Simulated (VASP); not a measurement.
# Quasiparticle energies of CuI (Marshite) in VASP, part 2 of 6

Wanted: how far GW moves the Kohn-Sham levels of CuI (Marshite). The cell is of the zinc-blende type, one of the forms listed for this formula. The start is a cell from a database of measured crystal structures.

VASP 6.6.1, plane waves and PAW; the level of theory is named at each step.

So far. Step 2 (Ground state): The cell has a gap of 0.964 eV on mesh and path and a pressure of -4.7 GPa, which holds the misfit of the given cell and coordinates with this functional, and any error of cutoff, mesh and data sets. Spin-orbit coupling is left out, which can shift or reorder these edges. Step 3 (Empty bands, functional LDA): WAVECAR now holds 308 bands for 18 electrons.

The database entry behind the starting cell differs from later determinations by our own check (about 0.15 % long (mineral sample)), so it need not match the best structure at ambient conditions.

**4. evGW0**

This step: evGW0 on LDA; plane waves and PAW (I_GW, Cu_GW) (VASP 6.6.1).

The lowest NBANDSGW levels in G are updated for four passes while W stays fixed, so the result depends less on the starting levels.

File INCAR:

```
SYSTEM = CuI
PREC = Accurate
ENCUT = 440
ISMEAR = 0
SIGMA = 0.01
LREAL = .FALSE.
GGA = CA
NBANDS = 308
LASPH = .TRUE.
ALGO = EVGW0
NELMGW = 4
ENCUTGW = 180
NOMEGA = 48
PRECFOCK = Fast
NBANDSGW = 20
LWAVE = .FALSE.
LCHARG = .FALSE.
```

File POSCAR:

```
CuI
1.0
    0.0000000000      3.0315000000      3.0315000000
    3.0315000000      0.0000000000      3.0315000000
    3.0315000000      3.0315000000      0.0000000000
I Cu
1 1
Direct
    0.0000000000      0.0000000000      0.0000000000
    0.7500000000      0.7500000000      0.7500000000
```

File KPOINTS:

```
Automatic mesh
0
Gamma
6 6 6
0 0 0
```

PAW data sets: I_GW and Cu_GW (LDA family, release 64).

Launch:

```
$ mpirun -np 4 vasp_std
```

The log of the run:

```text
[banner, memory and clock lines left out]
running    4 mpi-ranks, on    1 nodes
 distrk:  each k-point on    4 cores,    1 groups
 distr:  one band on    1 cores,    4 groups

 POSCAR found type information on POSCAR I Cu
 POSCAR found :  2 types and       2 ions
|                                                                             |
|           W    W    AA    RRRRR   N    N  II  N    N   GGGG   !!!           |
|           W    W   A  A   R    R  NN   N  II  NN   N  G    G  !!!           |
|           W    W  A    A  R    R  N N  N  II  N N  N  G       !!!           |
|           W WW W  AAAAAA  RRRRR   N  N N  II  N  N N  G  GGG   !            |
|           WW  WW  A    A  R   R   N   NN  II  N   NN  G    G                |
|           W    W  A    A  R    R  N    N  II  N    N   GGGG   !!!           |
|                                                                             |
|     The default for ENCUTGWSOFT is different in this version of VASP.       |
|     please manually set ENCUTGWSOFT =180 in the INCAR file.                 |
|                                                                             |

 LDA part: xc-table for (Slater(with rela. corr.)+CA(PZ))
 , standard interpolation
 found WAVECAR, reading the header
 POSCAR, INCAR and KPOINTS ok, starting setup
 FFT: planning ... GRIDC
 FFT: planning ... GRID_SOFT
 FFT: planning ... GRID
 reading WAVECAR
 the WAVECAR file was read successfully
 initial charge from wavefunction
 available memory per node:    263.29 GB, setting MAXMEM to    269612

 The Fermi energy was updated, please check that it is located mid-gap
 values below the HOMO (VB) or above the LUMO (CB) will cause erroneous energies
 E-fermi :   4.1711

 calculate exact exchange contribution
 the WAVEDER file was read successfully
energies w=
    0.000    0.000    0.435    0.000    0.869    0.000    1.299    0.000
    1.724    0.000    2.142    0.000    2.554    0.000    2.958    0.000
    3.355    0.000    3.744    0.000    4.126    0.000    4.503    0.000
    4.873    0.000    5.240    0.000    5.603    0.000    5.965    0.000
    6.326    0.000    6.688    0.000    7.053    0.000    7.423    0.000
    7.799    0.000    8.184    0.000    8.579    0.000    8.989    0.000
    9.415    0.000    9.861    0.000   10.332    0.000   10.831    0.000
   11.365    0.000   11.941    0.000   12.566    0.000   13.251    0.000
   14.009    0.000   14.856    0.000   15.813    0.000   16.908    0.000
   18.177    0.000   19.670    0.000   21.459    0.000   23.645    0.000
   26.381    0.000   29.908    0.000   34.626    0.000   41.254    0.000
   51.230    0.000   67.889    0.000  101.187    0.000  200.188    0.000
 responsefunction array rank=     312
 LDA part: xc-table for (Slater(with rela. corr.)+CA(PZ))
 , standard interpolation

 min. memory requirement per mpi rank    715.6 MB, per node   2862.2 MB

 allocating  12 responsefunctions rank=   312
 shmem allocating  48 responsefunctions rank=   312
 response function shared by NCSHMEM nodes    1
 Doing           12  frequencies on each core in blocks of           48
NQ=   1    0.0000    0.0000    0.0000,
|.........|.........|.........|.........|.........|.........|.........|.........
 performed       1359000 updates of chi_q(r,r)
 total number of BLAS operations       1025.15 Gflops
NQ=   2    0.1667    0.0000    0.0000,
|.........|.........|.........|.........|.........|.........|.........|.........
 performed       3556000 updates of chi_q(r,r)
 total number of BLAS operations       2714.51 Gflops
NQ=   3    0.3333    0.0000    0.0000,
|.........|.........|.........|.........|.........|.........|.........|.........
 performed       5753000 updates of chi_q(r,r)
 total number of BLAS operations       4317.79 Gflops
NQ=   4    0.5000    0.0000    0.0000,
|.........|.........|.........|.........|.........|.........|.........|.........
 performed       7654000 updates of chi_q(r,r)
 total number of BLAS operations       5705.34 Gflops
NQ=   5    0.1667    0.1667    0.0000,
|.........|.........|.........|.........|.........|.........|.........|.........
 performed       9851000 updates of chi_q(r,r)
 total number of BLAS operations       7319.27 Gflops
NQ=   6    0.3333    0.1667    0.0000,
|.........|.........|.........|.........|.........|.........|.........|.........
 performed      13107000 updates of chi_q(r,r)
 total number of BLAS operations       9743.06 Gflops
NQ=   7    0.5000    0.1667    0.0000,
|.........|.........|.........|.........|.........|.........|.........|.........
 performed      16363000 updates of chi_q(r,r)
 total number of BLAS operations      12198.75 Gflops
NQ=   8   -0.3333    0.1667    0.0000,
|.........|.........|.........|.........|.........|.........|.........|.........
 performed      19619000 updates of chi_q(r,r)
 total number of BLAS operations      14670.46 Gflops
NQ=   9   -0.1667    0.1667    0.0000,
|.........|.........|.........|.........|.........|.........|.........|.........
 performed      22481000 updates of chi_q(r,r)
 total number of BLAS operations      16773.01 Gflops
NQ=  10    0.3333    0.3333    0.0000,
|.........|.........|.........|.........|.........|.........|.........|.........
 performed      24678000 updates of chi_q(r,r)
 total number of BLAS operations      18462.36 Gflops
NQ=  11    0.5000    0.3333    0.0000,
|.........|.........|.........|.........|.........|.........|.........|.........
 performed      27934000 updates of chi_q(r,r)
 total number of BLAS operations      20854.47 Gflops
NQ=  12   -0.3333    0.3333    0.0000,
|.........|.........|.........|.........|.........|.........|.........|.........
 performed      30796000 updates of chi_q(r,r)
 total number of BLAS operations      23041.12 Gflops
NQ=  13    0.5000    0.5000    0.0000,
|.........|.........|.........|.........|.........|.........|.........|.........
 performed      32525000 updates of chi_q(r,r)
 total number of BLAS operations      24302.82 Gflops
NQ=  14    0.5000    0.3333    0.1667,
|.........|.........|.........|.........|.........|.........|.........|.........
 performed      36151000 updates of chi_q(r,r)
 total number of BLAS operations      27001.67 Gflops
NQ=  15   -0.3333    0.3333    0.1667,
|.........|.........|.........|.........|.........|.........|.........|.........
 performed      39580000 updates of chi_q(r,r)
 total number of BLAS operations      29537.12 Gflops
NQ=  16   -0.3333    0.5000    0.1667,
|.........|.........|.........|.........|.........|.........|.........|.........
 performed      42454000 updates of chi_q(r,r)
 total number of BLAS operations      31662.68 Gflops
 resolving degeneracies of screened two electron integrals

[...]
total number of BLAS operations      29537.12 Gflops
NQ=  16   -0.3333    0.5000    0.1667,
|.........|.........|.........|.........|.........|.........|.........|.........
 performed      42454000 updates of chi_q(r,r)
 total number of BLAS operations      31662.68 Gflops
 resolving degeneracies of screened two electron integrals

 calculate QP shifts <psi_nk| G(iteration)W_0 |psi_nk>: iteration 2
 allocating  12 responsefunctions rank=   312
 shmem allocating  48 responsefunctions rank=   312
 response function shared by NCSHMEM nodes    1
 Doing           12  frequencies on each core in blocks of           48
NQ=   1    0.0000    0.0000    0.0000,
|.........|.........|.........|.........|.........|.........|.........|.........
 performed       1359000 updates of chi_q(r,r)
 total number of BLAS operations       1025.15 Gflops
NQ=   2    0.1667    0.0000    0.0000,
|.........|.........|.........|.........|.........|.........|.........|.........
 performed       3556000 updates of chi_q(r,r)
 total number of BLAS operations       2714.51 Gflops
NQ=   3    0.3333    0.0000    0.0000,
|.........|.........|.........|.........|.........|.........|.........|.........
 performed       5753000 updates of chi_q(r,r)
 total number of BLAS operations       4317.79 Gflops
NQ=   4    0.5000    0.0000    0.0000,
|.........|.........|.........|.........|.........|.........|.........|.........
 performed       7654000 updates of chi_q(r,r)
 total number of BLAS operations       5705.34 Gflops
NQ=   5    0.1667    0.1667    0.0000,
|.........|.........|.........|.........|.........|.........|.........|.........
 performed       9851000 updates of chi_q(r,r)
 total number of BLAS operations       7319.27 Gflops
NQ=   6    0.3333    0.1667    0.0000,
|.........|.........|.........|.........|.........|.........|.........|.........
 performed      13107000 updates of chi_q(r,r)
 total number of BLAS operations       9743.06 Gflops
NQ=   7    0.5000    0.1667    0.0000,
|.........|.........|.........|.........|.........|.........|.........|.........
 performed      16363000 updates of chi_q(r,r)
 total number of BLAS operations      12198.75 Gflops
NQ=   8   -0.3333    0.1667    0.0000,
|.........|.........|.........|.........|.........|.........|.........|.........
 performed      19619000 updates of chi_q(r,r)
 total number of BLAS operations      14670.46 Gflops
NQ=   9   -0.1667    0.1667    0.0000,
|.........|.........|.........|.........|.........|.........|.........|.........
 performed      22481000 updates of chi_q(r,r)
 total number of BLAS operations      16773.01 Gflops
NQ=  10    0.3333    0.3333    0.0000,
|.........|.........|.........|.........|.........|.........|.........|.........
 performed      24678000 updates of chi_q(r,r)
 total number of BLAS operations      18462.36 Gflops
NQ=  11    0.5000    0.3333    0.0000,
|.........|.........|.........|.........|.........|.........|.........|.........
 performed      27934000 updates of chi_q(r,r)
 total number of BLAS operations      20854.47 Gflops
NQ=  12   -0.3333    0.3333    0.0000,
|.........|.........|.........|.........|.........|.........|.........|.........
 performed      30796000 updates of chi_q(r,r)
 total number of BLAS operations      23041.12 Gflops
NQ=  13    0.5000    0.5000    0.0000,
|.........|.........|.........|.........|.........|.........|.........|.........
 performed      32525000 updates of chi_q(r,r)
 total number of BLAS operations      24302.82 Gflops
NQ=  14    0.5000    0.3333    0.1667,
|.........|.........|.........|.........|.........|.........|.........|.........
 performed      36151000 updates of chi_q(r,r)
 total number of BLAS operations      27001.67 Gflops
NQ=  15   -0.3333    0.3333    0.1667,
|.........|.........|.........|.........|.........|.........|.........|.........
 performed      39580000 updates of chi_q(r,r)
 total number of BLAS operations      29537.12 Gflops
NQ=  16   -0.3333    0.5000    0.1667,
|.........|.........|.........|.........|.........|.........|.........|.........
 performed      42454000 updates of chi_q(r,r)
 total number of BLAS operations      31662.68 Gflops
 resolving degeneracies of screened two electron integrals

 calculate QP shifts <psi_nk| G(iteration)W_0 |psi_nk>: iteration 3
 allocating  12 responsefunctions rank=   312
 shmem allocating  48 responsefunctions rank=   312
 response function shared by NCSHMEM nodes    1
 Doing           12  frequencies on each core in blocks of           48
NQ=   1    0.0000    0.0000    0.0000,
|.........|.........|.........|.........|.........|.........|.........|.........
 performed       1359000 updates of chi_q(r,r)
 total number of BLAS operations       1025.15 Gflops
NQ=   2    0.1667    0.0000    0.0000,
|.........|.........|.........|.........|.........|.........|.........|.........
 performed       3556000 updates of chi_q(r,r)
 total number of BLAS operations       2714.51 Gflops
NQ=   3    0.3333    0.0000    0.0000,
|.........|.........|.........|.........|.........|.........|.........|.........
 performed       5753000 updates of chi_q(r,r)
 total number of BLAS operations       4317.79 Gflops
NQ=   4    0.5000    0.0000    0.0000,
|.........|.........|.........|.........|.........|.........|.........|.........
 performed       7654000 updates of chi_q(r,r)
 total number of BLAS operations       5705.34 Gflops
NQ=   5    0.1667    0.1667    0.0000,
|.........|.........|.........|.........|.........|.........|.........|.........
 performed       9851000 updates of chi_q(r,r)
 total number of BLAS operations       7319.27 Gflops
NQ=   6    0.3333    0.1667    0.0000,
|.........|.........|.........|.........|.........|.........|.........|.........
 performed      13107000 updates of chi_q(r,r)
 total number of BLAS operations       9743.06 Gflops
NQ=   7    0.5000    0.1667    0.0000,
|.........|.........|.........|.........|.........|.........|.........|.........
 performed      16363000 updates of chi_q(r,r)
 total number of BLAS operations      12198.75 Gflops
NQ=   8   -0.3333    0.1667    0.0000,
|.........|.........|.........|.........|.........|.........|.........|.........
 performed      19619000 updates of chi_q(r,r)
 total number of BLAS operations      14670.46 Gflops
NQ=   9   -0.1667    0.1667    0.0000,
|.........|.........|.........|.........|.........|.........|.........|.........
 performed      22481000 updates of chi_q(r,r)
 total number of BLAS operations      16773.01 Gflops
NQ=  10    0.3333    0.3333    0.0000,
|.........|.........|.........|.........|.........|.........|.........|.........
 performed      24678000 updates of chi_q(r,r)
 total number of BLAS operations      18462.36 Gflops
NQ=  11    0.5000    0.3333    0.0000,
|.........|.........|.........|.........|.........|.........|.........|.........
 performed      27934000 updates of chi_q(r,r)
 total number of BLAS operations      20854.47 Gflops
NQ=  12   -0.3333    0.3333    0.0000,
|.........|.........|.........|.........|.........|.........|.........|.........
 performed      30796000 updates of chi_q(r,r)
 total number of BLAS operations      23041.12 Gflops
NQ=  13    0.5000    0.5000    0.0000,
|.........|.........|.........|.........|.........|.........|.........|.........
 performed      32525000 updates of chi_q(r,r)
 total number of BLAS operations      24302.82 Gflops
NQ=  14    0.5000    0.3333    0.1667,
|.........|.........|.........|.........|.........|.........|.........|.........
 performed      36151000 updates of chi_q(r,r)
 total number of BLAS operations      27001.67 Gflops
NQ=  15   -0.3333    0.3333    0.1667,
|.........|.........|.........|.........|.........|.........|.........|.........
 performed      39580000 updates of chi_q(r,r)
 total number of BLAS operations      29537.12 Gflops
NQ=  16   -0.3333    0.5000    0.1667,
|.........|.........|.........|.........|.........|.........|.........|.........
 performed      42454000 updates of chi_q(r,r)
 total number of BLAS operations      31662.68 Gflops
 resolving degeneracies of screened two electron integrals

 calculate QP shifts <psi_nk| G(iteration)W_0 |psi_nk>: iteration 4
 entering main loop
```

Elapsed: 33 min, on 4 MPI ranks of Intel Xeon 6975P-C (Granite Rapids), shared host; peak memory 2.9 GiB; 2.2 h of CPU time.

**A fault in the set-up: too few frequencies**

VASP gave no warning about it, but the frequency grid of the run of step 4 is coarse. NOMEGA = 48 has to cover frequencies up to 200 eV, and near 10 eV its points are 0.47 eV apart. A coarse grid also brings a wide broadening, because the default CSHIFT goes as OMEGAMAX/NOMEGA, and that shifts the quasiparticle levels.

The cure is more frequencies, with the end of the grid's dense part (OMEGAMAX) set by hand. CSHIFT is fixed as well, or the broadening would change with every grid. After a fresh ground state and empty bands, the GW step runs with these changes:

```diff
-NOMEGA = 48
+NOMEGA = 384
+MAXMEM = 1400
+OMEGAMAX = 30
+CSHIFT = 0.2
```

MAXMEM only caps each rank's memory. Started by `mpirun -np 14 vasp_std`, it gives these band edges in OUTCAR:

```text
 k-point   1 :       0.0000    0.0000    0.0000
  band No. old QP-enery  QP-energies   sigma(KS)   T+V_ion+V_H  V^pw_x(r,r')   Z            occupation Imag(sigma)
    ...
      9       2.8802       2.8666     -17.8664      20.7274     -22.6391       0.7083       2.0000       0.0286
     10       5.2723       5.2727      -9.1738      14.4466      -5.2018       0.7835       0.0000      -0.0629
```

One finer run alone wouldn't show convergence, so it is part of a series:

| run | NOMEGA | OMEGAMAX (eV) | CSHIFT (eV) | spacing near 10 eV (eV) | gap (eV) | wall time |
| --- | --- | --- | --- | --- | --- | --- |
| first run | 48 | default | default | 0.47 | 2.451 | 33 min |
| the same again | 48 | default | default | 0.47 | 2.452 | 16 min |
| test | 192 | 30 | 0.4 | 0.30 | 2.448 | 30 min |
| test | 192 | 30 | 0.2 | 0.30 | 2.405 | 23 min |
| rerun | 384 | 30 | 0.2 | 0.15 | 2.406 | 42 min |
| test | 384 | 30 | 0.1 | 0.15 | 2.389 | 39 min |

Doubling the grid from 192 to 384 points moves the gap by 1 meV. Halving the broadening from 0.4 to 0.2 eV moves it by 43 meV, and halving it again by 17 meV. That leaves about 0.04 eV of doubt from the frequency integration. The first run was on 4 MPI ranks of Intel Xeon 6975P-C (Granite Rapids), shared host. The new runs used another build of VASP 6.6.1, on 14 MPI ranks of AMD EPYC (Zen 4) in a virtual machine, shared host.

The quasiparticle gap on this mesh is 2.41 eV, not 2.45 eV: the first grid put it 0.05 eV (2 %) too high. The GW correction to the starting gap is +1.44 eV in place of +1.49 eV. Anything else that rests on VASP's first quasiparticle levels still carries the first grid's error. The reruns keep the bands, response cutoff and k mesh of the first, so they say nothing about convergence in those.

(Part 2 of 6 ends here.)

[Lines on the potential files, build, host, timing and source positions are cut from VASP's logs without a mark.]

[Logs are printed without paths, hosts, clocks, repeated set-up lines and the standing remarks that a program may print on its own settings, such as how far it seeks lower states.]

[Hosts, paths, dates, database ids (printed as entryN), source tags and the programs' standing remarks are cut or masked in the printed files.]

[Pressures printed for these runs are not shown converged in the cutoff: they can be off by several GPa and have the wrong sign.]
